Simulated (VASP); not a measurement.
MgO, 4 atoms in the cell. The structure is orthorhombic, space group Cmcm (No. 63). Conventional cell: a = 2.888 Å, b = 11.273 Å, c = 2.915 Å, α = 90.00°, β = 90.00°, γ = 90.00°. Within 2.7 Å of Mg (site symmetry m2m) lie 5 O at 2.05 to 2.18 Å. Within 2.7 Å of O (site symmetry m2m) lie 5 Mg at 2.05 to 2.18 Å. 

- Program: VASP 6.6.1
- Task: single point
- Functional: PBE
- Potentials or basis: VASP PAW PBE potentials, release 64 (Mg_sv, O)
- Cutoff: 600 eV
- k mesh: 6 × 6 × 6
- Occupations: gaussian, width 0.1 eV
- Spin: no spin polarisation
- Dipole correction: no
- Further INCAR settings: ALGO = Normal; EDIFF = 1e-06; NBANDS = 24

Potentials or basis: VASP PAW PBE potentials, release 64 (Mg_sv, O).

Launch:

```sh
$ cat potpaw_PBE.64/Mg_sv/POTCAR potpaw_PBE.64/O/POTCAR > POTCAR
$ mpirun -np 1 vasp_std > vasp.out
```

Hardware: 1 thread of Intel(R) Xeon(R) Platinum 8488C (Sapphire Rapids), with other jobs on the host.

Estimate the wall time of this run.

Run time: 72 s on 1 thread of Intel(R) Xeon(R) Platinum 8488C (Sapphire Rapids), on a shared host, peak memory 0.24 GiB. Counts: scf iterations 14, k points 52.

A second look at the settings:

There is a fault in the input of the VASP run above. ENCUT = 600 eV leaves little margin over the default cutoff (ENMAX) of the Mg_sv potential. An incomplete basis shows most in the stress, where it acts as a false pressure (Pulay stress), and so also in a relaxed cell. The usual choice for stresses is about 1.3 times the largest ENMAX.

So the calculation was run again with this line in the INCAR, and nothing else changed:

```
ENCUT = 650
```

|  | first run | second run |
| --- | --- | --- |
| pressure (GPa) | 0.06 | -0.25 |

With the change the pressure falls by 0.31 GPa. As far as this setting goes, the second run's values are the better ones. The other settings and the input cell are as before, and weren't tested.

Both runs used VASP 6.6.1, the later one in a build with local bug fixes that don't change this comparison. The second took 59 s on one core of an Intel Xeon 6975P-C, on a shared host.
